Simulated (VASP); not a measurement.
# BC5 (F-43m) in VASP: notebook, part 2 of 2

VASP 6.6.1.

## Step 3: Relaxation of cell and atoms, PBE

INCAR reads:

```
ALGO = Normal
EDIFF = 1E-7
EDIFFG = -0.04
ENCUT = 600
GGA = PE
GGA_COMPAT = F
IBRION = 2
ISIF = 3
ISMEAR = 0
LASPH = T
LCHARG = F
LREAL = F
LWAVE = F
NELM = 120
NELMIN = 4
NSW = 90
PREC = Accurate
SIGMA = 0.1
```

KPOINTS reads:

```
k-points
0
Gamma
  4 4 4
```

POSCAR reads:

```
BC5
1.0
    0.0000000000      3.2628756500      3.2628756500
    3.2628756500      0.0000000000      3.2628756500
    3.2628756500      3.2628756500      0.0000000000
B C
1 5
Direct
    0.0000000000      0.0000000000      0.0000000000
    0.3750000000      0.3750000000      0.8750000000
    0.3750000000      0.8750000000      0.3750000000
    0.8750000000      0.3750000000      0.3750000000
    0.3750000000      0.3750000000      0.3750000000
    0.7500000000      0.7500000000      0.7500000000
```

Potentials or basis: VASP PAW PBE potentials, release 64 (B, C).

Started as:

```sh
$ cat potpaw_PBE.64/B/POTCAR potpaw_PBE.64/C/POTCAR > POTCAR
$ mpirun -np 1 vasp_std > vasp.out
```

OUTCAR:

```text
EDIFF = 1E-7
   EDIFFG = -0.04
   ENCUT = 600
   GGA = PE
   IBRION = 2
   ISIF = 3
   ISMEAR = 0
   LASPH = T
   LREAL = F
   NELM = 120
   NELMIN = 4
   NSW = 90
   PREC = Accurate

 ion  position               nearest neighbor table
   1  0.000  0.000  0.000-
   2  0.375  0.375  0.875-
   3  0.375  0.875  0.375-
   4  0.875  0.375  0.375-
   5  0.375  0.375  0.375-
   6  0.750  0.750  0.750-

  LATTYP: Found a face centered cubic cell.
 ALAT       =     6.5257513000

  Lattice vectors:

 A1 = (   0.0000000000,   3.2628756500,   3.2628756500)
 A2 = (   3.2628756500,   0.0000000000,   3.2628756500)
 A3 = (   3.2628756500,   3.2628756500,   0.0000000000)

Analysis of symmetry for initial positions (statically):
=====================================================================
 Subroutine PRICEL returns:
[... 436 lines left out ...]

 number of electron      23.0000000 magnetization

------------------------ aborting loop because EDIFF is reached ----------------------------------------
[... 75 lines left out ...]
--------------------------------------- Ionic step       25  -------------------------------------------

 number of electron      23.0000000 magnetization

 Free energy of the ion-electron system (eV)
  ---------------------------------------------------
  ext. energy  EPLUGINS =         0.00000000
  ---------------------------------------------------
  free energy    TOTEN  =       -29.12306703 eV

  energy without entropy =      -29.08372534  energy(sigma->0) =      -29.10339618

 E-fermi :   4.7805     XC(G=0): -11.4873

 val. band max:        4.7630129143   @ k =   0.5000   0.2500   0.0000
 cond. band min:       4.8173766959   @ k =  -0.2500   0.5000   0.2500
 fundamental gap:      0.0543637816
 Fermi energy:         4.7805377618

 k-point     1 :       0.0000    0.0000    0.0000
  band No.  band energies     occupation
      1     -15.6940      2.00000
      2      -6.3751      2.00000
      3      -3.8165      2.00000
      4      -3.8165      2.00000
      5      -3.8165      2.00000
      6       0.3423      2.00000
      7       1.7303      2.00000
      8       1.7303      2.00000
      9       1.7303      2.00000
     10       2.8187      2.00000
     11       2.8187      2.00000
     12       3.1775      2.00000
     13       3.8863      2.00000
     14       3.8863      2.00000
[... 158 lines left out ...]
  FREE ENERGIE OF THE ION-ELECTRON SYSTEM (eV)
  ---------------------------------------------------
  free  energy   TOTEN  =       -29.1230670322 eV

  energy  without entropy=      -29.0837253365  energy(sigma->0) =      -29.10339618

 reached required accuracy - stopping structural energy minimisation
```

OSZICAR:

```text
N       E                     dE             d eps       ncg     rms          rms(c)
DAV:   1     0.622028585637E+02    0.62203E+02   -0.11494E+04   240   0.150E+03
DAV:   2    -0.157421033873E+02   -0.77945E+02   -0.76766E+02   283   0.204E+02
DAV:   3    -0.242498883476E+02   -0.85078E+01   -0.79898E+01   377   0.511E+01
[... 273 lines left out ...]
DAV:   5    -0.291230683339E+02    0.74545E-05   -0.39436E-05   354   0.424E-02    0.654E-03
DAV:   6    -0.291230675400E+02    0.79395E-06   -0.24269E-06   347   0.842E-03    0.339E-03
DAV:   7    -0.291230672114E+02    0.32861E-06   -0.15568E-07   155   0.322E-03    0.139E-03
DAV:   8    -0.291230670614E+02    0.15002E-06   -0.28137E-08   120   0.151E-03    0.276E-04
DAV:   9    -0.291230670322E+02    0.29169E-07   -0.48801E-09   120   0.620E-04
  25 F= -.29123067E+02 E0= -.29103396E+02  d E =-.194819E-02
```

CONTCAR:

```text
BC5
   1.00000000000000
     0.0000000000000000    2.9603536114737676    2.9603536114737676
     2.9603536114737676    0.0000000000000001    2.9603536114737676
     2.9603536114737676    2.9603536114737676   -0.0000000000000002
  B               C
     1     5
Direct
     0.0000000000000000    1.0000000000000000    0.0000000000000000
     0.3433668431130623    0.3433668431130623    0.9698994706608134
     0.3433668431130623    0.9698994706608134    0.3433668431130623
     0.9698994706608134    0.3433668431130623    0.3433668431130623
     0.3433668431130623    0.3433668431130623    0.3433668431130623
     0.7500000000000000    0.7500000000000000    0.7500000000000000

  0.00000000E+00  0.00000000E+00  0.00000000E+00
  0.00000000E+00  0.00000000E+00  0.00000000E+00
  0.00000000E+00  0.00000000E+00  0.00000000E+00
  0.00000000E+00  0.00000000E+00  0.00000000E+00
  0.00000000E+00  0.00000000E+00  0.00000000E+00
  0.00000000E+00  0.00000000E+00  0.00000000E+00
```

It took 6 min on 1 thread of Intel Xeon (Emerald Rapids), shared host; peak memory 0.23 GiB.

Results:

```
Free energy                           : -29.1231 eV
Relaxed volume                        : 8.65 Å³/atom
Relaxed cell                          : a = 4.187 Å, b = 4.187 Å, c = 4.187 Å, α = 60.00°, β = 60.00°, γ = 60.00°
Space group after relaxing (to 0.1 Å) : F-43m (No. 216)
Energy gained by relaxing             : 804.5 meV/atom
Ionic steps                           : 25
Pressure after relaxing               : 0.6 GPa
```

Step by step:
| step | energy change (eV) | largest force (eV/Å) | pressure (GPa) | volume (Å³) |
| --- | --- | --- | --- | --- |
| 1 | 0.0000 | 0.1547 | -27.02 | 69.48 |
| 2 | -2.6519 | 0.0362 | -16.59 | 51.63 |
| 3 | -3.0719 | 0.0710 | -4.48 | 45.50 |
| 4 | -3.1000 | 0.1151 | -0.45 | 43.67 |
| 5 | -3.1001 | 0.1260 | 0.47 | 43.23 |
| 6 | -3.1053 | 0.2564 | 0.44 | 43.24 |
| 7 | -3.1417 | 0.6435 | 0.55 | 43.24 |
| 8 | -3.3251 | 1.5704 | 1.11 | 43.25 |
| 9 | -3.9444 | 1.7804 | 7.41 | 43.27 |
| 10 | -3.6436 | 5.2067 | 43.33 | 43.30 |
| 11 | -4.2001 | 1.1526 | 13.06 | 43.28 |
| 12 | -4.2819 | 0.7152 | 24.91 | 43.29 |
| 13 | -4.3034 | 0.1645 | 20.06 | 43.28 |
| 14 | -4.3053 | 0.0316 | 20.95 | 43.28 |
| 15 | -4.3047 | 0.1182 | 21.86 | 43.29 |
| 16 | -4.3315 | 0.0510 | 20.85 | 43.49 |
| 17 | -4.4047 | 0.1439 | 17.92 | 44.09 |
| 18 | -4.5193 | 0.5109 | 12.46 | 45.32 |
| 19 | -4.6304 | 1.1836 | 2.95 | 47.85 |
| 20 | -4.6352 | 1.3396 | 0.84 | 48.50 |
| 21 | -4.6967 | 1.1440 | 0.76 | 49.08 |
| 22 | -4.8138 | 0.3143 | 1.04 | 50.87 |
| 23 | -4.8242 | 0.2409 | 1.57 | 51.77 |
| 24 | -4.8250 | 0.1128 | 1.43 | 51.58 |
| 25 | -4.8270 | 0.0390 | 0.65 | 51.89 |

Final structure:
```
B C
1.0
     0.00000    2.96035    2.96035
     2.96035    0.00000    2.96035
     2.96035    2.96035    0.00000
B C
1 5
Direct
  0.00000 0.00000 0.00000
  0.34337 0.34337 0.96990
  0.34337 0.96990 0.34337
  0.96990 0.34337 0.34337
  0.34337 0.34337 0.34337
  0.75000 0.75000 0.75000
```

Caveat: the k points lie up to 0.46 Å⁻¹ apart in the final cell; the volume moved by over 15 % at a fixed basis, so the end points are rough; the highest band isn't always empty, so the run may have too few bands.

## Step 4: Single point, PBE, collinear spin

This run uses another cell than the first one, of 8.47 Å³/atom.

INCAR reads:

```
ALGO = Normal ; EDIFF = 1E-6
ENCUT = 600 ; GGA = PE
GGA_COMPAT = False ; ISIF = 2
ISMEAR = 0 ; ISPIN = 2
LASPH = True ; LCHARG = True
LELF = True ; LORBIT = 11
LREAL = False ; LVHAR = True
LWAVE = False ; MAGMOM = 0 1 1 1 1 1
NBANDS = 24 ; NELM = 200
PREC = Accurate ; SIGMA = 0.1
```

KPOINTS reads:

```
k-points
0
Gamma
  6 6 6
```

POSCAR reads:

```
BC5
1.0
    0.0000000000      2.9397371620      2.9397371620
    2.9397371620      0.0000000000      2.9397371620
    2.9397371620      2.9397371620      0.0000000000
B C
1 5
Direct
    0.0000000000      0.0000000000      0.0000000000
    0.4057232819      0.7828301544      0.4057232819
    0.4057232819      0.4057232819      0.7828301544
    0.4057232819      0.4057232819      0.4057232819
    0.7828301544      0.4057232819      0.4057232819
    0.7500000000      0.7500000000      0.7500000000
```

Started as:

```sh
$ cat potpaw_PBE.64/B/POTCAR potpaw_PBE.64/C/POTCAR > POTCAR
$ mpirun -np 1 vasp_std > vasp.out
```

It took 2.3 min on 1 thread of Intel Xeon 8481C, shared host; peak memory 0.24 GiB.

The run converged. Its results:

```yaml
Free_energy: -29.4090 eV
Pressure: 0.1 GPa
Largest_force: 0.073 eV/Å
Net_moment: 0.00 μB per cell
Valence_electrons_inside_the_program's_atomic_spheres: B 1.28; C 2.31, 1.98 (equal values listed once)
```

Forces in eV/Å, atoms in the order of the input:
```
B    0.000  0.000  0.000
C    0.042 -0.042  0.042
C    0.042  0.042 -0.042
C   -0.042 -0.042 -0.042
C   -0.042  0.042  0.042
C    0.000  0.000  0.000
```

Levels at points of the mesh, in eV from the Fermi level:
Spin up:
```
           k point  band 9  band 10  band 11  band 12  band 13  band 14  band 15  band 16
(0.00, 0.00, 0.00)   -3.71    -2.14    -2.14    -0.57    -0.09    -0.09    -0.09     4.18
(0.50, 0.00, 0.00)   -2.87    -1.36    -0.40    -0.40     0.68     0.68     1.82     4.51
(0.50, 0.50, 0.00)   -0.89    -0.30    -0.30     0.14     0.14     1.52     2.07     3.65
```
Spin down:
```
           k point  band 9  band 10  band 11  band 12  band 13  band 14  band 15  band 16
(0.00, 0.00, 0.00)   -3.71    -2.14    -2.14    -0.57    -0.09    -0.09    -0.09     4.18
(0.50, 0.00, 0.00)   -2.87    -1.36    -0.40    -0.40     0.68     0.68     1.82     4.51
(0.50, 0.50, 0.00)   -0.89    -0.30    -0.30     0.14     0.14     1.52     2.07     3.65
```

## Step 5: Single point, PBE

This run uses another cell than the first one, of 8.72 Å³/atom.

INCAR reads:

```
PREC = Accurate
ENCUT = 600
EDIFF = 1E-6
ISMEAR = 0
SIGMA = 0.1
LREAL = F
LASPH = T
NELM = 120
ALGO = Normal
ISIF = 2
LWAVE = F
LCHARG = F
GGA = PE
NBANDS = 20
GGA_COMPAT = F
```

KPOINTS reads:

```
regular mesh
0
Gamma
  4 4 4
```

POSCAR reads:

```
BC5
1.0
    0.0000000000      2.9684004828      2.9684004828
    2.9684004828      0.0000000000      2.9684004828
    2.9684004828      2.9684004828      0.0000000000
B C
1 5
Direct
    0.0000000000      0.0000000000      0.0000000000
    0.4064834658      0.4064834658      0.7805496027
    0.4064834658      0.7805496027      0.4064834658
    0.7805496027      0.4064834658      0.4064834658
    0.4064834658      0.4064834658      0.4064834658
    0.7500000000      0.7500000000      0.7500000000
```

Potentials or basis: VASP PAW PBE potentials, release 64 (B, C).

Started as:

```sh
$ cat potpaw_PBE.64/B/POTCAR potpaw_PBE.64/C/POTCAR > POTCAR
$ mpirun -np 1 vasp_std > vasp.out
```

OUTCAR:

```text
PREC = Accurate
   ENCUT = 600
   EDIFF = 1E-6
   ISMEAR = 0
   LREAL = F
   LASPH = T
   NELM = 120
   ISIF = 2
   GGA = PE

 ion  position               nearest neighbor table
   1  0.000  0.000  0.000-
   2  0.406  0.406  0.781-   3 1.57   4 1.57   5 1.57
   3  0.406  0.781  0.406-   2 1.57   4 1.57   5 1.57
   4  0.781  0.406  0.406-   2 1.57   3 1.57   5 1.57
   5  0.406  0.406  0.406-   2 1.57   3 1.57   4 1.57
   6  0.750  0.750  0.750-

  LATTYP: Found a face centered cubic cell.
 ALAT       =     5.9368009656

  Lattice vectors:

 A1 = (   0.0000000000,   2.9684004828,   2.9684004828)
 A2 = (   2.9684004828,   0.0000000000,   2.9684004828)
 A3 = (   2.9684004828,   2.9684004828,   0.0000000000)

Analysis of symmetry for initial positions (statically):
=====================================================================
 Subroutine PRICEL returns:
 Original cell was already a primitive cell.

 Routine SETGRP: Setting up the symmetry group for a
 face centered cubic supercell.

[... 158 lines left out ...]
 E-fermi :   4.5974     XC(G=0): -11.4573

 val. band max:        4.5903130847   @ k =  -0.2500   0.5000   0.2500
 cond. band min:       4.6254734871   @ k =  -0.2500   0.5000   0.2500
 fundamental gap:      0.0351604024
 Fermi energy:         4.5974051834

 k-point     1 :       0.0000    0.0000    0.0000
  band No.  band energies     occupation
      1     -15.6939      2.00000
      2      -6.1994      2.00000
      3      -3.8247      2.00000
      4      -3.8247      2.00000
      5      -3.8247      2.00000
      6      -0.7233      2.00000
[... 173 lines left out ...]
     19      11.2436      0.00000
     20      11.7363      0.00000

------------------------ aborting loop because EDIFF is reached ----------------------------------------

  FORCE on cell =-STRESS in cart. coord.  units (eV):
  Direction    XX          YY          ZZ          XY          YZ          ZX
  --------------------------------------------------------------------------------------
  -------------------------------------------------------------------------------------
  Total        0.0449579      0.0449579      0.0449579      0.0000000      0.0000000     -0.0000000
  in kB        1.3769543      1.3769543      1.3769543      0.0000000      0.0000000     -0.0000000
  external PRESSURE =       1.3769543 kB  Pullay stress =       0.0000000 kB

 VOLUME and BASIS-vectors are now :
 -----------------------------------------------------------------------------
  energy-cutoff  :      600.00
  volume of cell :       52.31
      direct lattice vectors                 reciprocal lattice vectors
     0.000000000  2.968400483  2.968400483    -0.168440884  0.168440884  0.168440884
     2.968400483  0.000000000  2.968400483     0.168440884 -0.168440884  0.168440884
     2.968400483  2.968400483  0.000000000     0.168440884  0.168440884 -0.168440884

 POSITION                                       TOTAL-FORCE (eV/Angst)
 -----------------------------------------------------------------------------------
      0.00000      0.00000      0.00000        -0.000000     -0.000000     -0.000000
      3.52359      3.52359      2.41321         0.058388      0.058388     -0.058388
      3.52359      2.41321      3.52359         0.058388     -0.058388      0.058388
      2.41321      3.52359      3.52359        -0.058388      0.058388      0.058388
      2.41321      2.41321      2.41321        -0.058388     -0.058388     -0.058388
      4.45260      4.45260      4.45260        -0.000000     -0.000000     -0.000000
 -----------------------------------------------------------------------------------
    total drift:                               -0.000000     -0.000000     -0.000000

  FREE ENERGIE OF THE ION-ELECTRON SYSTEM (eV)
  ---------------------------------------------------
  free  energy   TOTEN  =       -29.1574851436 eV

  energy  without entropy=      -29.1330878914  energy(sigma->0) =      -29.14528652
```

OSZICAR:

```text
N       E                     dE             d eps       ncg     rms          rms(c)
DAV:   1     0.575141726988E+02    0.57514E+02   -0.11916E+04   320   0.116E+03
DAV:   2    -0.268059821255E+02   -0.84320E+02   -0.80110E+02   404   0.201E+02
DAV:   3    -0.318330501186E+02   -0.50271E+01   -0.49708E+01   420   0.432E+01
DAV:   4    -0.318829949741E+02   -0.49945E-01   -0.49875E-01   392   0.488E+00
DAV:   5    -0.318841144504E+02   -0.11195E-02   -0.11193E-02   420   0.689E-01    0.956E+00
DAV:   6    -0.310269770244E+02    0.85714E+00   -0.41567E+01   384   0.191E+01    0.106E+01
DAV:   7    -0.293351667578E+02    0.16918E+01   -0.19938E+01   376   0.130E+01    0.324E+00
DAV:   8    -0.291862956380E+02    0.14887E+00   -0.64160E-01   352   0.390E+00    0.192E+00
DAV:   9    -0.291738655835E+02    0.12430E-01   -0.52317E-01   344   0.215E+00    0.114E+00
DAV:  10    -0.291581179194E+02    0.15748E-01   -0.17422E-01   332   0.114E+00    0.209E-01
DAV:  11    -0.291576256111E+02    0.49231E-03   -0.85342E-03   344   0.332E-01    0.105E-01
DAV:  12    -0.291574949703E+02    0.13064E-03   -0.61358E-04   416   0.108E-01    0.374E-02
DAV:  13    -0.291574983029E+02   -0.33326E-05   -0.34914E-05   348   0.372E-02    0.267E-02
DAV:  14    -0.291574849999E+02    0.13303E-04   -0.49538E-05   408   0.200E-02    0.277E-03
DAV:  15    -0.291574851436E+02   -0.14365E-06   -0.25119E-06   252   0.783E-03
   1 F= -.29157485E+02 E0= -.29145287E+02  d E =-.243973E-01
```

Run time: 13 s. Hardware: 1 thread of Intel Xeon 8481C, shared host; peak memory 0.19 GiB.

Results:

```yaml
Free_energy: -29.1575 eV
Pressure: 0.1 GPa
Largest_force: 0.101 eV/Å
Band_gap_on_the_k_mesh: zero (an odd number of electrons rules out a gap without spin polarisation)
```

Forces in eV/Å, atoms in the order of the input:
```
B    0.000  0.000  0.000
C    0.058  0.058 -0.058
C    0.058 -0.058  0.058
C   -0.058  0.058  0.058
C   -0.058 -0.058 -0.058
C    0.000  0.000  0.000
```

Caveat: the k points lie up to 0.46 Å⁻¹ apart, too coarse for converged energies and pressures of a metal; an odd number of electrons without spin polarisation forces a metal; a magnetic or distorted state may lie lower.

## Step 6: Summary

```csv
task,spin,cell,k mesh,gap on the mesh (eV),pressure (GPa),moment (μB),largest force (eV/Å)
single point,collinear,"a = 4.614 Å, angles 60.0°, 6 atoms, atomic positions A",4 × 4 × 4,none,-27.0,0.00,-
relaxation of cell and atoms,off,"relaxed from a = 4.614 Å, angles 60.0°, 6 atoms, atomic positions A",4 × 4 × 4,-,0.6,-,-
single point,collinear,"a = 4.157 Å, angles 60.0°, 6 atoms, atomic positions B",6 × 6 × 6,none,0.1,0.00,0.07
single point,off,"a = 4.198 Å, angles 60.0°, 6 atoms, atomic positions C",4 × 4 × 4,none,0.1,-,0.10
```

Alike in all rows: level PBE; potentials or basis VASP PAW PBE potentials, release 64 (B, C); cutoff (eV) 600; smearing gaussian 0.1 eV.

Caveats: some runs use coarse meshes; the volume moved by over 15 % at a fixed basis, so the end points are rough (at least some runs); the highest band isn't always empty, so the run may have too few bands (at least some runs); an odd number of electrons without spin polarisation forces a metal (at least some runs); a magnetic or distorted state may lie lower (at least some runs).

Total energies depend on the potentials used, so only differences within one code and one set of settings carry meaning.

The gap in the log of VASP goes by the Fermi energy; the results here count the filled bands.

Checking the settings:

The output of one of the VASP runs behind these results (BC5, PBE, 4×4×4 mesh) holds a warning:

```
Your highest band is occupied at some k-points! Unless you are
performing a calculation for an insulator or semiconductor, without
unoccupied bands, you have included TOO FEW BANDS!! Please increase
the parameter NBANDS in file INCAR to ensure that the highest band
is unoccupied at all k-points. It is always recommended to include
a few unoccupied bands to accelerate the convergence of
molecular-dynamics runs (even for insulators or semiconductors),
since the presence of unoccupied bands improves wavefunction
prediction and helps to suppress 'band-crossings'.
```

With 15 bands the highest one wasn't always empty. A run without an empty band can't tell whether further states should be occupied, and if they should, its results are off.

So the calculation was run again with this line in the INCAR, and nothing else changed:

```
NBANDS = 21
```

The warning no longer appears.

|  | first run | second run |
| --- | --- | --- |
| energy per atom, σ → 0 (eV) | -4.8506 | -4.8507 |
| relaxed volume per atom (Å³) | 8.65 | 8.71 |
| relaxed length of the first cell vector (Å) | 4.187 | 4.196 |

The relaxed cell differs a little between the runs, which may also reflect where each relaxation stopped.

Both runs used VASP 6.6.1, the later one in a build with local bug fixes that don't change this comparison. The second took 263 s on one core of an Intel Xeon 6975P-C, on a shared host.
